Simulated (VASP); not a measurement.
The system is SiAs5.

```
Si As
1.0
     5.41632    0.00000    0.00000
     0.00000    5.41632    0.00000
     0.00000    0.00000    5.41632
Si As
1 5
Direct
  0.50000 0.50000 0.50000
  0.72744 0.72744 0.72744
  0.27256 0.27256 0.72744
  0.27256 0.72744 0.27256
  0.72744 0.27256 0.27256
  0.00000 0.00000 0.00000
```

- Program: VASP 6.6.1
- Task: relaxation of cell and atoms
- Functional: PBE
- Potentials or basis: VASP PAW PBE potentials, release 64 (Si, As)
- Cutoff: 600 eV
- k mesh: 4 × 4 × 4
- Occupations: gaussian, width 0.1 eV
- Spin: no spin polarisation

At the start: pressure 6.6 GPa; volume 26.48 Å³/atom.

How do energy, volume and symmetry change on relaxing?

Over 5 steps the energy falls by 158.7 meV/atom and the volume is 28.23 Å³/atom (+6.6 %); space group P-43m (No. 215, to 0.05 Å).

Step by step:
```tsv
step	energy change (eV)	largest force (eV/Å)	pressure (GPa)	volume (Å³)
1	0.0000	2.8764	6.59	158.90
2	-0.7905	0.0364	-3.10	185.28
3	-0.8616	0.4867	-1.59	178.06
4	-0.9414	0.2098	-0.52	172.25
5	-0.9521	0.0339	0.13	169.40
```

Final structure:
```cif
data_structure
_symmetry_space_group_name_H-M 'P 1'
_symmetry_Int_Tables_number 1
_cell_length_a 5.5331
_cell_length_b 5.5331
_cell_length_c 5.5331
_cell_angle_alpha 90.000
_cell_angle_beta 90.000
_cell_angle_gamma 90.000
_cell_volume 169.40
loop_
_atom_site_label
_atom_site_type_symbol
_atom_site_fract_x
_atom_site_fract_y
_atom_site_fract_z
_atom_site_occupancy
Si1 Si 0.50000 0.50000 0.50000 1
As1 As 0.74296 0.74296 0.74296 1
As2 As 0.25704 0.25704 0.74296 1
As3 As 0.25704 0.74296 0.25704 1
As4 As 0.74296 0.25704 0.25704 1
As5 As 0.00000 0.00000 0.00000 1
```

The PBE cell relaxation behind this (6 atoms in its input) took 68 s of wall time on one MPI rank of Intel Xeon 6975P-C (Granite Rapids). The command was `mpirun -np 1 vasp_std > vasp.out`. The host was shared with other jobs.

A closer look at the VASP input:

There is a warning in the output of the VASP run above:

```
Your highest band is occupied at some k-points! Unless you are
performing a calculation for an insulator or semiconductor, without
unoccupied bands, you have included TOO FEW BANDS!! Please increase
the parameter NBANDS in file INCAR to ensure that the highest band
is unoccupied at all k-points. It is always recommended to include
a few unoccupied bands to accelerate the convergence of
molecular-dynamics runs (even for insulators or semiconductors),
since the presence of unoccupied bands improves wavefunction
prediction and helps to suppress 'band-crossings'.
```

With 18 bands the highest one wasn't always empty. A run without an empty band can't tell whether further states should be occupied, and if they should, its results are off.

The run was repeated with this line in the INCAR, and nothing else changed:

```
NBANDS = 26
```

The warning no longer appears.

|  | first run | second run |
| --- | --- | --- |
| relaxed volume per atom (Å³) | 28.23 | 28.23 |
| relaxed length of the first cell vector (Å) | 5.533 | 5.533 |

Here the values hardly move, which could only be known by checking.

Both runs used VASP 6.6.1, the later one in a build with local bug fixes. The second took 169 s on one core of an Intel Xeon 6975P-C, on a shared host.
